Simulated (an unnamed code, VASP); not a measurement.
# GaN in two plane-wave programs, part 2 of 2

Wanted: the spread between two codes on one cell, functional and k mesh. The cell is taken from a series of runs on this material, whose earlier steps may have relaxed, scaled, displaced or heated it; both programs get it as it stands.

VASP 6.6.1 and the unnamed code.

So far: Set-up; the unnamed code: G0W0 gap, HSE06 form with 10 % exact exchange, screening 0.2078 1/A.

### 3. VASP: G0W0 gap, HSE06 form with 10 % exact exchange, screening 0.2078 1/A

Level of this step: G0W0 on HSE06; plane waves and PAW (Ga_d_GW, N_GW) (VASP).

The same cell, functional and mesh now go to VASP, with its own data sets.

Lines of VASP's logs that name or quote its potential files are left out.

The run reads the wave functions of an earlier VASP run, which isn't shown here.

File INCAR:

```
SYSTEM = GaN
PREC = Accurate
ENCUT = 450
ISMEAR = 0
SIGMA = 0.01
LREAL = .FALSE.
LHFCALC = .TRUE.
AEXX = 0.25
GGA = PE
HFSCREEN = 0.2
LASPH = .TRUE.
NBANDS = 104
PRECFOCK = Fast
ALGO = EVGW0
NELMGW = 1
ENCUTGW = 150
NOMEGA = 64
NBANDSGW = 24
LWAVE = .FALSE.
LCHARG = .FALSE.
```

File POSCAR:

```
GaN
1.0
    0.0000000000      2.2535006075      2.2535006075
    2.2535006075      0.0000000000      2.2535006075
    2.2535006075      2.2535006075      0.0000000000
Ga N
1 1
Direct
    0.0000000000      0.0000000000      0.0000000000
    0.7500000000      0.7500000000      0.7500000000
```

File KPOINTS:

```
Automatic mesh
0
Gamma
8 8 8
0 0 0
```

The projector-augmented-wave data sets are Ga_d_GW and N_GW (PBE family, release 64).

On the command line:

```
> mpirun -np 8 vasp_std
```

Numbers of over 12 decimals in the logs are rounded to 6 here.

Output:

```text
[banner, memory and clock lines left out]
running    8 mpi-ranks, on    1 nodes
 distrk:  each k-point on    8 cores,    1 groups
 distr:  one band on    1 cores,    8 groups

 POSCAR found type information on POSCAR GaN
 POSCAR found :  2 types and       2 ions
|                                                                             |
|           W    W    AA    RRRRR   N    N  II  N    N   GGGG   !!!           |
|           W    W   A  A   R    R  NN   N  II  NN   N  G    G  !!!           |
|           W    W  A    A  R    R  N N  N  II  N N  N  G       !!!           |
|           W WW W  AAAAAA  RRRRR   N  N N  II  N  N N  G  GGG   !            |
|           WW  WW  A    A  R   R   N   NN  II  N   NN  G    G                |
|           W    W  A    A  R    R  N    N  II  N    N   GGGG   !!!           |
|                                                                             |
|     For optimal performance we recommend to set                             |
|       NCORE = 2 up to number-of-cores-per-socket                            |
|     NCORE specifies how many cores store one orbital (NPAR=cpu/NCORE).      |
|     This setting can greatly improve the performance of VASP for DFT.       |
|     The default, NCORE=1 might be grossly inefficient on modern             |
|     multi-core architectures or massively parallel machines. Do your [...]  |
|     Unfortunately you need to use the default for GW and RPA                |
|     calculations (for HF NCORE is supported but not extensively tested      |
|     yet).                                                                   |
|                                                                             |

|                                                                             |
|           W    W    AA    RRRRR   N    N  II  N    N   GGGG   !!!           |
|           W    W   A  A   R    R  NN   N  II  NN   N  G    G  !!!           |
|           W    W  A    A  R    R  N N  N  II  N N  N  G       !!!           |
|           W WW W  AAAAAA  RRRRR   N  N N  II  N  N N  G  GGG   !            |
|           WW  WW  A    A  R   R   N   NN  II  N   NN  G    G                |
|           W    W  A    A  R    R  N    N  II  N    N   GGGG   !!!           |
|                                                                             |
|     The default for ENCUTGWSOFT is different in this version of VASP.       |
|     please manually set ENCUTGWSOFT =150 in the INCAR file.                 |
|                                                                             |

 LDA part: xc-table for (Slater+PW92), standard interpolation
 found WAVECAR, reading the header
 POSCAR, INCAR and KPOINTS ok, starting setup
 FFT: planning ... GRIDC
 FFT: planning ... GRID_SOFT
 FFT: planning ... GRID
 reading WAVECAR
 the WAVECAR file was read successfully
 initial charge from wavefunction

 The Fermi energy was updated, please check that it is located mid-gap
 values below the HOMO (VB) or above the LUMO (CB) will cause erroneous energies
 E-fermi :   5.7570

 calculate exact exchange contribution
 the WAVEDER file was read successfully
energies w=
    0.000    0.000    0.543    0.000    1.085    0.000    1.624    0.000
    2.160    0.000    2.691    0.000    3.217    0.000    3.736    0.000
    4.249    0.000    4.756    0.000    5.255    0.000    5.747    0.000
    6.233    0.000    6.712    0.000    7.185    0.000    7.653    0.000
    8.115    0.000    8.574    0.000    9.029    0.000    9.482    0.000
    9.932    0.000   10.383    0.000   10.833    0.000   11.285    0.000
   11.739    0.000   12.196    0.000   12.659    0.000   13.128    0.000
   13.604    0.000   14.090    0.000   14.586    0.000   15.096    0.000
   15.619    0.000   16.160    0.000   16.721    0.000   17.303    0.000
   17.911    0.000   18.548    0.000   19.218    0.000   19.926    0.000
   20.677    0.000   21.477    0.000   22.333    0.000   23.255    0.000
   24.253    0.000   25.338    0.000   26.528    0.000   27.838    0.000
   29.292    0.000   30.919    0.000   32.755    0.000   34.844    0.000
   37.246    0.000   40.042    0.000   43.339    0.000   47.286    0.000
   52.098    0.000   58.092    0.000   65.763    0.000   75.918    0.000
   89.979    0.000  110.700    0.000  144.211    0.000  207.465    0.000
 responsefunction array rank=     120
 LDA part: xc-table for (Slater+PW92), standard interpolation

 allocating   8 responsefunctions rank=   120
 shmem allocating  64 responsefunctions rank=   120
 response function shared by NCSHMEM nodes    1
 Doing            8  frequencies on each core in blocks of           64
NQ=   1    0.0000    0.0000    0.0000,
|.........|.........|.........|.........|.........|.........|.........|.........
 performed       1020000 updates of chi_q(r,r)
[... 10 lines left out ...]
|.........|.........|.........|.........|.........|.........|.........|.........
 performed       6162000 updates of chi_q(r,r)
 total number of BLAS operations        491.40 Gflops
NQ=   5    0.5000    0.0000    0.0000,
|.........|.........|.........|.........|.........|.........|.........|.........
 performed       7596000 updates of chi_q(r,r)
 total number of BLAS operations        584.36 Gflops
NQ=   6    0.1250    0.1250    0.0000,
|.........|.........|.........|.........|.........|.........|.........|.........
 performed       9270000 updates of chi_q(r,r)
 total number of BLAS operations        710.38 Gflops
NQ=   7    0.2500    0.1250    0.0000,
|.........|.........|.........|.........|.........|.........|.........|.........
 performed      12002000 updates of chi_q(r,r)
 total number of BLAS operations        899.45 Gflops
NQ=   8    0.3750    0.1250    0.0000,
|.........|.........|.........|.........|.........|.........|.........|.........
 performed      14734000 updates of chi_q(r,r)
 total number of BLAS operations       1072.61 Gflops
NQ=   9    0.5000    0.1250    0.0000,
|.........|.........|.........|.........|.........|.........|.........|.........
 performed      17466000 updates of chi_q(r,r)
 total number of BLAS operations       1269.90 Gflops
NQ=  10   -0.3750    0.1250    0.0000,
|.........|.........|.........|.........|.........|.........|.........|.........
 performed      20198000 updates of chi_q(r,r)
 total number of BLAS operations       1467.19 Gflops
NQ=  11   -0.2500    0.1250    0.0000,
|.........|.........|.........|.........|.........|.........|.........|.........
 performed      22930000 updates of chi_q(r,r)
 total number of BLAS operations       1664.48 Gflops
NQ=  12   -0.1250    0.1250    0.0000,
|.........|.........|.........|.........|.........|.........|.........|.........
 performed      25183000 updates of chi_q(r,r)
 total number of BLAS operations       1827.17 Gflops
NQ=  13    0.2500    0.2500    0.0000,
|.........|.........|.........|.........|.........|.........|.........|.........
 performed      26857000 updates of chi_q(r,r)
 total number of BLAS operations       1963.80 Gflops
NQ=  14    0.3750    0.2500    0.0000,
|.........|.........|.........|.........|.........|.........|.........|.........
 performed      29589000 updates of chi_q(r,r)
 total number of BLAS operations       2148.82 Gflops
NQ=  15    0.5000    0.2500    0.0000,
|.........|.........|.........|.........|.........|.........|.........|.........
 performed      32321000 updates of chi_q(r,r)
 total number of BLAS operations       2354.51 Gflops
NQ=  16   -0.3750    0.2500    0.0000,
|.........|.........|.........|.........|.........|.........|.........|.........
 performed      35053000 updates of chi_q(r,r)
 total number of BLAS operations       2560.19 Gflops
NQ=  17   -0.2500    0.2500    0.0000,
|.........|.........|.........|.........|.........|.........|.........|.........
 performed      37306000 updates of chi_q(r,r)
 total number of BLAS operations       2716.10 Gflops
NQ=  18    0.3750    0.3750    0.0000,
|.........|.........|.........|.........|.........|.........|.........|.........
 performed      38980000 updates of chi_q(r,r)
 total number of BLAS operations       2829.47 Gflops
NQ=  19    0.5000    0.3750    0.0000,
|.........|.........|.........|.........|.........|.........|.........|.........
 performed      41712000 updates of chi_q(r,r)
 total number of BLAS operations       3035.15 Gflops
NQ=  20   -0.3750    0.3750    0.0000,
|.........|.........|.........|.........|.........|.........|.........|.........
 performed      43965000 updates of chi_q(r,r)
 total number of BLAS operations       3219.04 Gflops
NQ=  21    0.5000    0.5000    0.0000,
|.........|.........|.........|.........|.........|.........|.........|.........
 performed      45264000 updates of chi_q(r,r)
 total number of BLAS operations       3307.06 Gflops
NQ=  22    0.3750    0.2500    0.1250,
|.........|.........|.........|.........|.........|.........|.........|.........
 performed      48276000 updates of chi_q(r,r)
 total number of BLAS operations       3506.60 Gflops
NQ=  23    0.5000    0.2500    0.1250,
|.........|.........|.........|.........|.........|.........|.........|.........
 performed      51707000 updates of chi_q(r,r)
 total number of BLAS operations       3749.16 Gflops
NQ=  24   -0.3750    0.2500    0.1250,
|.........|.........|.........|.........|.........|.........|.........|.........
 performed      54539000 updates of chi_q(r,r)
 total number of BLAS operations       3957.99 Gflops
NQ=  25    0.5000    0.3750    0.1250,
|.........|.........|.........|.........|.........|.........|.........|.........
 performed      57551000 updates of chi_q(r,r)
 total number of BLAS operations       4189.41 Gflops
NQ=  26   -0.3750    0.3750    0.1250,
|.........|.........|.........|.........|.........|.........|.........|.........
 performed      60982000 updates of chi_q(r,r)
 total number of BLAS operations       4458.46 Gflops
NQ=  27   -0.2500    0.3750    0.1250,
|.........|.........|.........|.........|.........|.........|.........|.........
 performed      63814000 updates of chi_q(r,r)
 total number of BLAS operations       4662.96 Gflops
NQ=  28   -0.3750    0.5000    0.1250,
|.........|.........|.........|.........|.........|.........|.........|.........
 performed      66072000 updates of chi_q(r,r)
 total number of BLAS operations       4843.63 Gflops
NQ=  29   -0.2500    0.5000    0.2500,
|.........|.........|.........|.........|.........|.........|.........|.........
 performed      67726000 updates of chi_q(r,r)
 total number of BLAS operations       4975.97 Gflops
 resolving degeneracies of screened two electron integrals

 calculate QP shifts <psi_nk| G(iteration)W_0 |psi_nk>: iteration 1
 entering main loop
```

OUTCAR, selected parts (step 3):

```text
ion  position               nearest neighbor table
   1  0.000  0.000  0.000-   2 1.95   2 1.95   2 1.95   2 1.95
   2  0.750  0.750  0.750-   1 1.95   1 1.95   1 1.95   1 1.95

  LATTYP: Found a face centered cubic cell.
 ALAT       =     4.5070012150

 Subroutine GETGRP returns: Found 24 space group operations
 (whereof 24 operations were pure point group operations)

The static configuration has the point symmetry T_d .

 Found     29 irreducible k-points:

   k-points           NKPTS =     29   k-points in BZ     NKDIM =    512   number of bands    NBANDS=    104

   dimension x,y,z NGX =    24 NGY =   24 NGZ =   24
   dimension x,y,z NGXF=    48 NGYF=   48 NGZF=   48

   ENCUT  =  450.0 eV  33.07 Ry    5.75 a.u.   5.51  5.51  5.51*2*pi/ulx,y,z

   NELECT =      18.0000    total number of electrons

  energy-cutoff  :      450.00
  volume of cell :       22.89
      direct lattice vectors                 reciprocal lattice vectors
     0.000000000  2.253500607  2.253500607    -0.221877020  0.221877020  0.221877020
     2.253500607  0.000000000  2.253500607     0.221877020 -0.221877020  0.221877020
     2.253500607  2.253500607  0.000000000     0.221877020  0.221877020 -0.221877020

 k-points in reciprocal lattice and weights: Automatic mesh
   0.00000000  0.00000000  0.00000000       0.002
   0.12500000  0.00000000  0.00000000       0.016
   0.25000000  0.00000000  0.00000000       0.016
   0.37500000  0.00000000  0.00000000       0.016
   0.50000000  0.00000000  0.00000000       0.008
   0.12500000  0.12500000  0.00000000       0.012
   0.25000000  0.12500000  0.00000000       0.047
   0.37500000  0.12500000  0.00000000       0.047
   0.50000000  0.12500000  0.00000000       0.047
[...]
-0.37500000  0.50000000  0.12500000       0.023
  -0.25000000  0.50000000  0.25000000       0.012

 E-fermi :   5.7570

 QP shifts <psi_nk| G(iteration)W_0 |psi_nk>: iteration 1
 for sc-GW calculations column KS-energies equals QP-energies in previous step
 and V_xc(KS)=  KS-energies - (<T + V_ion + V_H > + <T+V_H+V_ion>^1  + <V_x>^1)
 k-point   1 :       0.0000    0.0000    0.0000
  band No.  KS-energies  QP-energies   sigma(KS)   V_xc(KS)     V^pw_x(r,r')   Z            occupation Imag(sigma)
    ...
      6     -11.0488     -12.0457     -26.6098     -25.3152     -35.3509       0.7700       2.0000       0.1108
      7       4.2630       4.2072     -18.5457     -18.4757     -21.2701       0.7987       2.0000       0.0499
      8       4.2630       4.2072     -18.5457     -18.4757     -21.2701       0.7987       2.0000       0.0499
      9       4.2630       4.2072     -18.5457     -18.4757     -21.2701       0.7987       2.0000       0.0499
     10       7.2510       7.6682     -12.1677     -12.6706      -8.6850       0.8295       0.0000      -0.0382
     11      16.1976      16.5341     -10.1559     -10.5636      -5.2677       0.8252       0.0000      -0.0779
     12      16.1976      16.5341     -10.1559     -10.5636      -5.2677       0.8252       0.0000      -0.0779
     13      16.1976      16.5341     -10.1559     -10.5636      -5.2677       0.8252       0.0000      -0.0779
    ...

 k-point   2 :       0.1250    0.0000    0.0000
  band No.  KS-energies  QP-energies   sigma(KS)   V_xc(KS)     V^pw_x(r,r')   Z            occupation Imag(sigma)
    ...
      6     -11.0505     -12.0460     -26.6053     -25.3118     -35.3474       0.7696       2.0000       0.1113
      7       2.7045       2.5693     -17.3902     -17.2202     -20.1492       0.7954       2.0000       0.0540
      8       4.0896       4.0206     -18.4150     -18.3286     -21.1673       0.7981       2.0000       0.0504
      9       4.0896       4.0206     -18.4150     -18.3286     -21.1673       0.7981       2.0000       0.0504
     10       8.4036       8.8659     -12.8242     -13.3872      -9.3201       0.8211       0.0000      -0.0382
     11      15.4923      15.8575     -10.4089     -10.8528      -5.5582       0.8228       0.0000      -0.0772
     12      16.4607      16.7967     -10.2758     -10.6848      -5.3152       0.8213       0.0000      -0.0825
     13      16.4607      16.7967     -10.2758     -10.6848      -5.3152       0.8213       0.0000      -0.0825
    ...

 k-point   3 :       0.2500    0.0000    0.0000
  band No.  KS-energies  QP-energies   sigma(KS)   V_xc(KS)     V^pw_x(r,r')   Z            occupation Imag(sigma)
    ...
      6     -10.8121     -11.4528     -23.8742     -23.0325     -32.1845       0.7612       2.0000       0.3345
      7       0.1317      -0.0646     -16.5082     -16.2558     -19.9018       0.7777       2.0000       0.0786
      8       3.7029       3.6095     -18.1517     -18.0345     -20.9644       0.7965       2.0000       0.0518
      9       3.7029       3.6095     -18.1517     -18.0345     -20.9644       0.7965       2.0000       0.0518
     10       9.7385      10.1989     -12.2464     -12.8069      -8.2625       0.8214       0.0000      -0.0482
     11      14.6953      15.0973     -11.3206     -11.8184      -6.4456       0.8074       0.0000      -0.0800
     12      16.6807      16.9935     -10.3404     -10.7238      -5.3349       0.8159       0.0000      -0.0907
     13      16.6807      16.9935     -10.3404     -10.7238      -5.3349       0.8159       0.0000      -0.0907
    ...

 k-point   4 :       0.3750    0.0000    0.0000
  band No.  KS-energies  QP-energies   sigma(KS)   V_xc(KS)     V^pw_x(r,r')   Z            occupation Imag(sigma)
    ...
      6      -9.9440     -10.3444     -22.5319     -22.0037     -30.4872       0.7579       2.0000       0.4325
      7      -2.2087      -2.3923     -15.4451     -15.2016     -19.3567       0.7540       2.0000       0.1246
      8       3.3567       3.2457     -17.9383     -17.7987     -20.8012       0.7946       2.0000       0.0533
      9       3.3567       3.2457     -17.9383     -17.7987     -20.8012       0.7946       2.0000       0.0533
     10      10.2865      10.7238     -11.4321     -11.9603      -7.2778       0.8280       0.0000      -0.0525
     11      14.6151      14.9899     -12.1769     -12.6531      -7.0903       0.7870       0.0000      -0.0903
     12      16.3855      16.6708     -10.2058     -10.5540      -5.3193       0.8194       0.0000      -0.0889
     13      16.3855      16.6708     -10.2058     -10.5540      -5.3193       0.8194       0.0000      -0.0889
    ...

[... 4 further parts left out ...]
```

### 4. Comparison

Known differences besides the potentials themselves: exact exchange at q = 0 is treated differently, which shows on coarse meshes; VASP keeps PBE cores, the unnamed code makes them for the functional; fixed occupations in the unnamed code, narrow Gaussian smearing in VASP; the cutoff is 420 eV in the unnamed code and 450 eV in VASP; the unnamed code integrates over frequency by contour deformation, VASP on a grid of NOMEGA points; the unnamed code's G0W0 levels solve the quasiparticle equation, VASP's are linearised. Total energies have different zeros and are not compared.

Compared:

| quantity | unnamed code | VASP | difference |
| --- | --- | --- | --- |
| G0W0 gap on the mesh (eV) | 3.09 | 3.46 | -0.38 |
| Kohn-Sham gap under it (eV) | 2.20 | 2.99 | -0.79 |

### 5. Summary of results

* difference in G0W0 gap on the mesh (G0W0 gap, HSE06 form with 10 % exact exchange, screening 0.2078 1/A): -0.38 eV

**Reading.** The difference in G0W0 gap on the mesh is -0.38 eV (G0W0 gap, HSE06 form with 10 % exact exchange, screening 0.2078 1/A). Part of the difference in the G0W0 gap can come from VASP's linearised levels. How closely two codes agree says nothing of how well the functional describes the real material.

### Correction: the share of exact exchange, and the frequency grid

The two programs did not start from the same functional. The comparison was meant to have 10 % exact exchange, as the headings say and as the unnamed code was given, but the INCAR of VASP's run of step 3 has AEXX = 0.25. That is a valid input, so VASP had no reason to object, and the first comparison says nothing about the programs. The ground state, the empty bands and the GW step all have to be run again with the right share.

The frequency grid is coarse too. The input set NOMEGA = 64 and nothing else about the grid, which reaches 207 eV with a spacing of 0.45 eV near 10 eV. A coarse grid also brings a wide broadening, because the default CSHIFT goes as OMEGAMAX/NOMEGA, and that shifts the quasiparticle levels.

The rerun takes more frequencies, sets the end of the grid's dense part (OMEGAMAX), and fixes CSHIFT so that grid and broadening can be tested one at a time. After a fresh ground state and empty bands, the GW step runs with these changes:

```diff
-AEXX = 0.25
+AEXX = 0.1
-HFSCREEN = 0.2
+HFSCREEN = 0.2078
-NOMEGA = 64
+NOMEGA = 384
+MAXMEM = 1400
+OMEGAMAX = 30
+CSHIFT = 0.2
```

MAXMEM only caps each rank's memory. Started by `mpirun -np 13 vasp_std`, it gives these band edges in OUTCAR:

```text
 k-point   1 :       0.0000    0.0000    0.0000
  band No.  KS-energies  QP-energies   sigma(KS)   V_xc(KS)     V^pw_x(r,r')   Z            occupation Imag(sigma)
    ...
      9       4.7743       4.4059     -18.4853     -18.0138     -21.2754       0.7812       2.0000       0.0100
     10       6.9794       7.5035     -12.4486     -13.0922      -9.0004       0.8145       0.0000      -0.0412
```

One finer run alone wouldn't show convergence, so it is part of a series:

| run | NOMEGA | OMEGAMAX (eV) | CSHIFT (eV) | spacing near 10 eV (eV) | gap (eV) |
| --- | --- | --- | --- | --- | --- |
| first run | 64 | default | default | 0.45 | 3.461 |
| with AEXX mended | 64 | default | default | 0.43 | 3.106 |
| test | 192 | 30 | 0.4 | 0.30 | 3.107 |
| test | 192 | 30 | 0.2 | 0.30 | 3.097 |
| rerun | 384 | 30 | 0.2 | 0.15 | 3.098 |

Doubling the grid from 192 to 384 points moves the gap by 1 meV. Halving the broadening from 0.4 to 0.2 eV moves it by 10 meV. So the frequency integration is now good to about 0.02 eV. The first run was on 8 MPI ranks of Intel Xeon Platinum 8375C at 2.90GHz (Ice Lake), shared host. The new runs used another build of VASP 6.6.1, on 13 MPI ranks of AMD EPYC (Zen 3) in a virtual machine, shared host.

The quasiparticle gap on this mesh is 3.10 eV, not 3.46 eV: the first set-up put it 0.36 eV (12 %) too high. Convergence in the bands, the response cutoff and the k mesh is a separate matter, which this test doesn't settle.

Beside the unnamed code, whose run is unchanged:

| quantity (eV) | unnamed code | VASP, first | VASP, rerun | difference, first | difference, rerun |
| --- | --- | --- | --- | --- | --- |
| G0W0 gap | 3.09 | 3.46 | 3.10 | -0.38 | -0.01 |
| starting gap | 2.20 | 2.99 | 2.21 | -0.79 | -0.01 |

The two programs' G0W0 gaps were 0.38 eV apart, and now are 0.01 eV apart. Most of the first difference came from VASP's set-up.

[Lines on the potential files, build, host, timing and source positions are cut from VASP's logs without a mark.]

[Logs are printed without paths, hosts, clocks, repeated set-up lines and the standing remarks that a program may print on its own settings, such as how far it seeks lower states.]

[Hosts, paths, dates, database ids (printed as entryN), source tags and the programs' standing remarks are cut or masked in the printed files.]
